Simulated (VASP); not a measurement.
# BeOs3: convergence with the SCF solver and smearing (continued)

A convergence test on BeOs3: the SCF solver and smearing. The atoms are off their equilibrium sites, so that forces can be compared too. The series runs use PBEsol, on a cell relaxed with PBE. The SCF solver tried: ALGO = Normal; ALGO = Fast; ALGO = VeryFast; ALGO = All; ALGO = Damped; AMIX = 0.1, BMIX = 0.01; AMIX = 0.8; IMIX = 1, AMIX = 0.2. The smearing tried: ISMEAR = -1, SIGMA = 0.01; ISMEAR = -1, SIGMA = 0.05; ISMEAR = -1, SIGMA = 0.1; ISMEAR = -1, SIGMA = 0.2; ISMEAR = -1, SIGMA = 0.5; ISMEAR = 1, SIGMA = 0.01; ISMEAR = 1, SIGMA = 0.05; ISMEAR = 1, SIGMA = 0.1; ISMEAR = 1, SIGMA = 0.2; ISMEAR = 1, SIGMA = 0.5; ISMEAR = -5. The cell is invented: it takes the structure of a Materials Project entry for MgRh3 (space group 44 there), with all of its atoms replaced by other elements, volume scaled by an estimate. It may not be a known or stable phase.

Main program and level: VASP 6.6.1; PBE; plane waves and PAW (Os, Be), in the first sound run; inputs show where later runs differ.

This is a report of a sequence of runs, with most program output left out.

## 3. Second relaxation

A relaxation keeps the plane waves of the cell it began with, so it is repeated from the new cell, on a basis made for it.

INCAR is that of step 2.

Contents of POSCAR:

```
BeOs3
1.0
   -1.3656917466      4.3500070663      2.2731206670
    1.3656917466     -4.3500070663      2.2731206670
    1.3656917466      4.3500070663     -2.2731206670
Os Be
3 1
Direct
    0.7356668091      0.0016502438      0.7340165652
    0.2676336786      0.0016502438      0.2659834348
    0.6830547435      0.6830547435      0.0000000000
    0.1469827588      0.6469827588      0.5000000000
```

KPOINTS is that of step 2.

On the command line:

```bash
> mpirun -np 2 vasp_std
```

Wall time 2.2 min (2 MPI ranks); peak memory 0.43 GiB; 4.3 min of CPU time.

Little changed from the start: no atom moved by 0.005 Å and no cell edge by 0.1 %.

Numbers from this step:

| Quantity | Value |
| --- | --- |
| free energy (TOTEN) | -36.79 eV |
| energy at zero smearing | -36.78 eV |
| Fermi energy | 7.805 eV |
| pressure | -0.01559 GPa |
| SCF cycles over all ionic steps | 40 |

It ends with a largest force of 0.004 eV/Å and a pressure of -0.02 GPa. The volume moved by only 0.11 %, so the volume is settled.

## 4. SCF solver: ALGO = Normal

This step: PBEsol; plane waves and PAW (Os, Be); invented cell (VASP 6.6.1).

All solvers should reach one answer; they differ in cycles and robustness. PBEsol restores the gradient expansion of exchange and is tuned for the cells of solids.

Edit INCAR of step 3 so:

```diff
@@ -9,3 +9,3 @@
 ALGO = Normal
-GGA = PE
+GGA = PS
 LORBIT = 11
@@ -14,5 +14,2 @@
 KPAR = 2
-IBRION = 2
-NSW = 60
-ISIF = 3
-EDIFFG = -0.01
+ISIF = 2
```

Contents of POSCAR:

```
BeOs3
1.0
   -1.3664569133      4.3516864410      2.2734699165
    1.3664569133     -4.3516864410      2.2734699165
    1.3664569133      4.3516864410     -2.2734699165
Os Be
3 1
Direct
    0.7281230000      0.0025310000      0.7418340000
    0.2645100000     -0.0014330000      0.2696020000
    0.6890260000      0.6871380000     -0.0003980000
    0.1554780000      0.6490780000      0.4984420000
```

Contents of KPOINTS:

```
Automatic mesh
0
Gamma
5 8 7
0 0 0
```

The structure was displaced a little from the last result, to break its symmetry.

On the command line:

```bash
> mpirun -np 2 vasp_std
```

Run time: 72 s. Hardware: 2 MPI ranks; peak memory 0.46 GiB.

The k-mesh is coarse for a metal. The PAW data sets were made with PBE, which is usual practice but a small mismatch for other functionals.

This step gave:

| Quantity | Value |
| --- | --- |
| SCF cycles | 15 |
| irreducible k-points | 141 |
| symmetry operations | 1 |
| free energy (TOTEN) | -39.89 eV |
| energy at zero smearing | -39.88 eV |
| Fermi energy | 7.661 eV |
| pressure | -8.367 GPa |

The series starts at -9.9694 eV an atom and -8.37 GPa, after 15 cycles in 72 s.

## 5. SCF solver: ALGO = Fast

Edit INCAR of step 4 so:

```diff
@@ -8,3 +8,3 @@
 LREAL = .FALSE.
-ALGO = Normal
+ALGO = Fast
 GGA = PS
```

POSCAR is that of step 4.

KPOINTS is that of step 4.

On the command line:

```bash
> mpirun -np 2 vasp_std
```

The job ended after 92 s (2 MPI ranks; peak memory 0.47 GiB; 3 min of CPU time).

Against the first of the series the energy stays within 0.01 meV an atom; the pressure moves by -0.03 GPa, after 19 cycles in 92 s.

## 6. SCF solver: ALGO = VeryFast

Edit INCAR of step 5 so:

```diff
@@ -8,3 +8,3 @@
 LREAL = .FALSE.
-ALGO = Fast
+ALGO = VeryFast
 GGA = PS
```

POSCAR is that of step 5.

KPOINTS is that of step 5.

On the command line:

```bash
> mpirun -np 2 vasp_std
```

It took 1.8 min on 2 MPI ranks; peak memory 0.46 GiB.

Against the first of the series the energy stays within 0.01 meV an atom; the pressure moves by +0.01 GPa, after 22 cycles in 1.8 min.

## 7. SCF solver: ALGO = All

Edit INCAR of step 6 so:

```diff
@@ -8,3 +8,3 @@
 LREAL = .FALSE.
-ALGO = VeryFast
+ALGO = All
 GGA = PS
```

POSCAR is that of step 6.

KPOINTS is that of step 6.

On the command line:

```bash
> mpirun -np 2 vasp_std
```

The job ended after 1.7 min (2 MPI ranks; peak memory 0.61 GiB; 3.3 min of CPU time).

Against the first of the series the energy stays within 0.01 meV an atom; the pressure moves by -0.01 GPa, after 23 cycles in 1.7 min.

## 8. SCF solver: ALGO = Damped

Edit INCAR of step 7 so:

```diff
@@ -8,3 +8,3 @@
 LREAL = .FALSE.
-ALGO = All
+ALGO = Damped
 GGA = PS
```

POSCAR is that of step 7.

KPOINTS is that of step 7.

On the command line:

```bash
> mpirun -np 2 vasp_std
```

The job ended after 4.8 min (2 MPI ranks; peak memory 0.62 GiB).

The electronic loop ended without reaching EDIFF, so its numbers are not used.

## 9. SCF solver: AMIX = 0.1, BMIX = 0.01

Edit INCAR of step 8 so:

```diff
@@ -8,3 +8,3 @@
 LREAL = .FALSE.
-ALGO = Damped
+ALGO = Normal
 GGA = PS
@@ -15 +15,3 @@
 ISIF = 2
+AMIX = 0.1
+BMIX = 0.01
```

POSCAR is that of step 8.

KPOINTS is that of step 8.

On the command line:

```bash
> mpirun -np 2 vasp_std
```

Wall time 96 s (2 MPI ranks); peak memory 0.45 GiB; 3.1 min of CPU time.

Against the first of the series the energy stays within 0.01 meV an atom; the pressure moves by -0.01 GPa, after 19 cycles in 96 s.

## 10. SCF solver: AMIX = 0.8

Edit INCAR of step 9 so:

```diff
@@ -15,3 +15,2 @@
 ISIF = 2
-AMIX = 0.1
-BMIX = 0.01
+AMIX = 0.8
```

POSCAR is that of step 9.

KPOINTS is that of step 9.

On the command line:

```bash
> mpirun -np 2 vasp_std
```

Wall time 81 s (2 MPI ranks); peak memory 0.45 GiB; 2.7 min of CPU time.

Against the first of the series the energy stays within 0.01 meV an atom and the pressure within 0.01 GPa, after 16 cycles in 81 s.

## 11. SCF solver: IMIX = 1, AMIX = 0.2

Edit INCAR of step 10 so:

```diff
@@ -15,2 +15,3 @@
 ISIF = 2
-AMIX = 0.8
+IMIX = 1
+AMIX = 0.2
```

POSCAR is that of step 10.

KPOINTS is that of step 10.

On the command line:

```bash
> mpirun -np 2 vasp_std
```

It took 2.2 min on 2 MPI ranks; peak memory 0.44 GiB; 4.4 min of CPU time.

Against the first of the series the energy stays within 0.01 meV an atom; the pressure moves by -0.02 GPa, after 32 cycles in 2.2 min.

## 12. The SCF solver series as a table

This step: convergence of PBEsol results with the solver; plane waves and PAW; invented cell (VASP 6.6.1).

No new run; the numbers come from the runs before.

Differences are taken from the run with ALGO = Normal. Results of the series, by row:

| setting | status | energy less the reference (meV/atom) | pressure (GPa) | largest force difference (meV/Å) | SCF cycles | wall time (s) |
| --- | --- | --- | --- | --- | --- | --- |
| ALGO = Normal | converged | 0 | -8.367 | 0 | 15 | 72 |
| ALGO = Fast | converged | -1.72e-4 | -8.392 | 0.099 | 19 | 92 |
| ALGO = VeryFast | converged | 1.05e-4 | -8.356 | 0.173 | 22 | 105 |
| ALGO = All | converged | 8.50e-5 | -8.372 | 1.099 | 23 | 100 |
| ALGO = Damped | not_converged | - | - | - | - | 287.1 |
| AMIX = 0.1, BMIX = 0.01 | converged | -1.72e-4 | -8.378 | 0.117 | 19 | 96 |
| AMIX = 0.8 | converged | -4.50e-5 | -8.37 | 0.224 | 16 | 81 |
| IMIX = 1, AMIX = 0.2 | converged | -3.25e-5 | -8.385 | 0.259 | 32 | 134 |

## 13. Smearing: ISMEAR = -1, SIGMA = 0.01

This step: PBEsol; plane waves and PAW (Os, Be); invented cell (VASP 6.6.1).

Smearing steadies the sum over the Fermi surface at the price of an entropy term.

Edit INCAR of step 11 so:

```diff
@@ -6,3 +6,3 @@
 ISMEAR = -1
-SIGMA = 0.05
+SIGMA = 0.01
 LREAL = .FALSE.
@@ -15,3 +15 @@
 ISIF = 2
-IMIX = 1
-AMIX = 0.2
```

POSCAR is that of step 11.

KPOINTS is that of step 11.

On the command line:

```bash
> mpirun -np 2 vasp_std
```

Wall time 71 s (2 MPI ranks); peak memory 0.46 GiB; 2.3 min of CPU time.

Numbers from this step:

```
SCF cycles          : 15
free energy (TOTEN) : -39.88 eV
Fermi energy        : 7.647 eV
pressure            : -8.407 GPa
```

The series starts at -9.9693 eV an atom and -8.41 GPa, after 15 cycles in 71 s. The entropy term T·S comes to 0.26 meV an atom in size.

## 14. Smearing: ISMEAR = -1, SIGMA = 0.05

Edit INCAR of step 13 so:

```diff
@@ -6,3 +6,3 @@
 ISMEAR = -1
-SIGMA = 0.01
+SIGMA = 0.05
 LREAL = .FALSE.
```

POSCAR is that of step 13.

KPOINTS is that of step 13.

On the command line:

```bash
> mpirun -np 2 vasp_std
```

Elapsed: 70 s, on 2 MPI ranks; peak memory 0.45 GiB; 2.3 min of CPU time.

Against the run before the energy at zero width moves by -0.07 meV an atom and the pressure by +0.04 GPa, after 15 cycles in 70 s. The entropy term T·S comes to 5.43 meV an atom in size.

## 15. Smearing: ISMEAR = -1, SIGMA = 0.1

Edit INCAR of step 14 so:

```diff
@@ -6,3 +6,3 @@
 ISMEAR = -1
-SIGMA = 0.05
+SIGMA = 0.1
 LREAL = .FALSE.
```

POSCAR is that of step 14.

KPOINTS is that of step 14.

On the command line:

```bash
> mpirun -np 2 vasp_std
```

Wall time 72 s (2 MPI ranks); peak memory 0.46 GiB.

Against the run before the energy at zero width moves by +0.25 meV an atom and the pressure by +0.15 GPa, after 15 cycles in 72 s. The entropy term T·S comes to 22.63 meV an atom in size.

## 16. Smearing: ISMEAR = -1, SIGMA = 0.2

Edit INCAR of step 15 so:

```diff
@@ -6,3 +6,3 @@
 ISMEAR = -1
-SIGMA = 0.1
+SIGMA = 0.2
 LREAL = .FALSE.
```

POSCAR is that of step 15.

KPOINTS is that of step 15.

On the command line:

```bash
> mpirun -np 2 vasp_std
```

Run time: 72 s. Hardware: 2 MPI ranks; peak memory 0.46 GiB; 2.4 min of CPU time.

Against the run before the energy at zero width moves by +0.99 meV an atom and the pressure by +0.62 GPa, after 15 cycles in 72 s. The entropy term T·S comes to 94.16 meV an atom in size.

## 17. Smearing: ISMEAR = 1, SIGMA = 0.01

Edit INCAR of step 16 so:

```diff
@@ -5,4 +5,4 @@
 NELM = 100
-ISMEAR = -1
-SIGMA = 0.2
+ISMEAR = 1
+SIGMA = 0.01
 LREAL = .FALSE.
```

POSCAR is that of step 16.

KPOINTS is that of step 16.

On the command line:

```bash
> mpirun -np 2 vasp_std
```

The job ended after 67 s (2 MPI ranks; peak memory 0.46 GiB; 2.2 min of CPU time).

Against the first of the series the energy at zero width moves by -0.01 meV an atom while the pressure stays within 0.01 GPa, after 15 cycles in 67 s. The entropy term T·S comes to 0.01 meV an atom in size.

## 18. Smearing: ISMEAR = 1, SIGMA = 0.05

Edit INCAR of step 17 so:

```diff
@@ -6,3 +6,3 @@
 ISMEAR = 1
-SIGMA = 0.01
+SIGMA = 0.05
 LREAL = .FALSE.
```

POSCAR is that of step 17.

KPOINTS is that of step 17.

On the command line:

```bash
> mpirun -np 2 vasp_std
```

Run time: 68 s. Hardware: 2 MPI ranks; peak memory 0.45 GiB.

Against the run before the energy at zero width moves by +0.01 meV an atom while the pressure stays within 0.01 GPa, after 15 cycles in 68 s. The entropy term T·S comes to 0.10 meV an atom in size.

## 19. Smearing: ISMEAR = 1, SIGMA = 0.1

Edit INCAR of step 18 so:

```diff
@@ -6,3 +6,3 @@
 ISMEAR = 1
-SIGMA = 0.05
+SIGMA = 0.1
 LREAL = .FALSE.
```

POSCAR is that of step 18.

KPOINTS is that of step 18.

On the command line:

```bash
> mpirun -np 2 vasp_std
```

Elapsed: 67 s, on 2 MPI ranks; peak memory 0.46 GiB; 2.2 min of CPU time.

Against the run before the energy at zero width moves by -0.09 meV an atom while the pressure stays within 0.01 GPa, after 15 cycles in 67 s. The entropy term T·S comes to 0.02 meV an atom in size.

## 20. Smearing: ISMEAR = 1, SIGMA = 0.2

Edit INCAR of step 19 so:

```diff
@@ -6,3 +6,3 @@
 ISMEAR = 1
-SIGMA = 0.1
+SIGMA = 0.2
 LREAL = .FALSE.
```

POSCAR is that of step 19.

KPOINTS is that of step 19.

On the command line:

```bash
> mpirun -np 2 vasp_std
```

It took 70 s on 2 MPI ranks; peak memory 0.46 GiB; 2.3 min of CPU time.

Against the run before the energy at zero width stays within 0.01 meV an atom; the pressure moves by -0.01 GPa, after 15 cycles in 70 s. The entropy term T·S comes to 0.49 meV an atom in size.

## 21. Smearing: ISMEAR = 1, SIGMA = 0.5

Edit INCAR of step 20 so:

```diff
@@ -6,3 +6,3 @@
 ISMEAR = 1
-SIGMA = 0.2
+SIGMA = 0.5
 LREAL = .FALSE.
```

POSCAR is that of step 20.

KPOINTS is that of step 20.

On the command line:

```bash
> mpirun -np 2 vasp_std
```

Run time: 68 s. Hardware: 2 MPI ranks; peak memory 0.45 GiB; 2.2 min of CPU time.

Against the run before the energy at zero width moves by +0.27 meV an atom and the pressure by -0.02 GPa, after 15 cycles in 68 s. The entropy term T·S comes to 3.63 meV an atom in size.

## 22. Smearing: ISMEAR = -5

Edit INCAR of step 21 so:

```diff
@@ -5,4 +5,4 @@
 NELM = 100
-ISMEAR = 1
-SIGMA = 0.5
+ISMEAR = -5
+SIGMA = 0.05
 LREAL = .FALSE.
```

POSCAR is that of step 21.

KPOINTS is that of step 21.

On the command line:

```bash
> mpirun -np 2 vasp_std
```

Run time: 66 s. Hardware: 2 MPI ranks; peak memory 0.45 GiB.

With tetrahedra the forces and stress of a metal are not exact derivatives of the energy.

Against the first of the series the energy at zero width moves by -0.09 meV an atom and the pressure by +0.02 GPa, after 15 cycles in 66 s.

## 23. The smearing series as a table

This step: convergence of PBEsol results with the smearing; plane waves and PAW; invented cell (VASP 6.6.1).

No new run; the numbers come from the runs before.

Differences are taken from the run with ISMEAR = -1, SIGMA = 0.01. Results of the series, by row:

| setting | status | energy less the reference (meV/atom) | pressure (GPa) | largest force difference (meV/Å) | SCF cycles | wall time (s) |
| --- | --- | --- | --- | --- | --- | --- |
| ISMEAR = -1, SIGMA = 0.01 | converged | 0 | -8.407 | 0 | 15 | 71 |
| ISMEAR = -1, SIGMA = 0.05 | converged | -0.06951 | -8.367 | 21.73 | 15 | 70 |
| ISMEAR = -1, SIGMA = 0.1 | converged | 0.1799 | -8.215 | 34.27 | 15 | 72 |
| ISMEAR = -1, SIGMA = 0.2 | converged | 1.174 | -7.6 | 115.7 | 15 | 72 |
| ISMEAR = -1, SIGMA = 0.5 | converged | 3.1 | -3.341 | 559.6 | 16 | 75 |
| ISMEAR = 1, SIGMA = 0.01 | converged | -0.005322 | -8.409 | 10.82 | 15 | 67 |
| ISMEAR = 1, SIGMA = 0.05 | converged | 0.001295 | -8.408 | 4.768 | 15 | 68 |
| ISMEAR = 1, SIGMA = 0.1 | converged | -0.0877 | -8.408 | 15.73 | 15 | 67 |
| ISMEAR = 1, SIGMA = 0.2 | converged | -0.08295 | -8.421 | 26.53 | 15 | 70 |
| ISMEAR = 1, SIGMA = 0.5 | converged | 0.185 | -8.436 | 63.66 | 15 | 68 |
| ISMEAR = -5 | converged | -0.08789 | -8.386 | 38.31 | 15 | 66 |

## 24. Outcome

```json
{
  "fewest SCF cycles": "ALGO = Normal (15)",
  "most SCF cycles among converged runs": "IMIX = 1, AMIX = 0.2 (32)",
  "spread of the pressure over the SCF solver": "0.0363 GPa",
  "spread of the energy over the SCF solver": "2.8e-4 meV/atom",
  "spread of the pressure over the smearing": "5.10 GPa",
  "spread of the energy over the smearing": "3.19 meV/atom"
}
```

**Reading.** All SCF solvers that converged agree within 0.05 meV an atom. No setting beats the 72 s of ALGO = Normal by a fifth or more; the slowest converged run is IMIX = 1, AMIX = 0.2, at 2.2 min. On a shared host such times are rough. The usual rule keeps the entropy term T·S under 1 meV an atom, which holds up to a width of 0.01 eV for Fermi-Dirac and 0.2 eV for first-order Methfessel-Paxton. That rule is made for Methfessel-Paxton; with the other schemes the zero-width estimate is the energy to use. Farthest in energy from the narrowest smearing lies ISMEAR = -1, SIGMA = 0.5 (+3.1 meV an atom, +5.07 GPa, 559.6 meV/Å in forces). On a fixed mesh a narrow width is not the exact answer for a metal: it samples the Fermi surface more noisily. ALGO = Damped did not converge.

## Rerun: too few bands and LASPH was left off

The input and log of the run discussed here aren't shown above.

The log of the single point of BeOs3 at PBEsol with SIGMA = 0.5 and ISMEAR = -1 has this warning:

```text
|     Your highest band is occupied at some k-points! Unless you are          |
|     performing a calculation for an insulator or semiconductor, without     |
|     unoccupied bands, you have included TOO FEW BANDS!! Please increase     |
|     the parameter NBANDS in file INCAR to ensure that the highest band      |
|     is unoccupied at all k-points. It is always recommended to include      |
|     a few unoccupied bands to accelerate the convergence of                 |
|     molecular-dynamics runs (even for insulators or semiconductors),        |
|     since the presence of unoccupied bands improves wavefunction            |
|     prediction and helps to suppress 'band-crossings'.                      |
```

With 17 bands, the top one holds electrons at some k points. With no empty band above it, the run can't tell whether further states should hold some too. If they should, the Fermi level and all that follows from it are off.

The input of the same run doesn't set LASPH, which is off by default. Inside the PAW spheres, exchange and correlation then miss part of what the density's non-spherical shape contributes. That usually matters most for d and f shells, such as those of Os, and VASP doesn't warn of it.

The rerun has more bands and turns LASPH on. Changes to INCAR:

```diff
+NBANDS = 40
+LASPH = .TRUE.
```

Before and after:

| run | bands | LASPH | pressure (GPa) | wall time |
| --- | --- | --- | --- | --- |
| first run | 17 | off | -3.34 | 75 s |
| the same again | 17 | off | -3.34 | 66 s |
| test | 32 | on | -3.29 | 1.8 min |
| rerun | 40 | on | -3.28 | 1.7 min |

The last two rows agree within 0.01 GPa, so these results are converged in these settings to about that. The warning on the bands is gone from the rerun's log. The first run was on 2 MPI ranks of AMD EPYC 9R14 (Zen 4), shared host. The new runs used another build of VASP 6.6.1, on 2 MPI ranks of AMD EPYC (Zen 3) in a virtual machine, shared host.

The pressure goes from -3.34 to -3.28 GPa. The other numbers above are still those of the first settings.

[Lines on the potential files, build, host, timing and source positions are cut from VASP's logs without a mark.]

[Logs are printed without paths, hosts, clocks, repeated set-up lines and the standing remarks that a program may print on its own settings, such as how far it seeks lower states.]

[Hosts, paths, dates, database ids (printed as entryN), source tags and the programs' standing remarks are cut or masked in the printed files.]

[In band tables of VASP the shares of atoms and orbitals are scaled to a sum of 1 inside the atoms' spheres.]
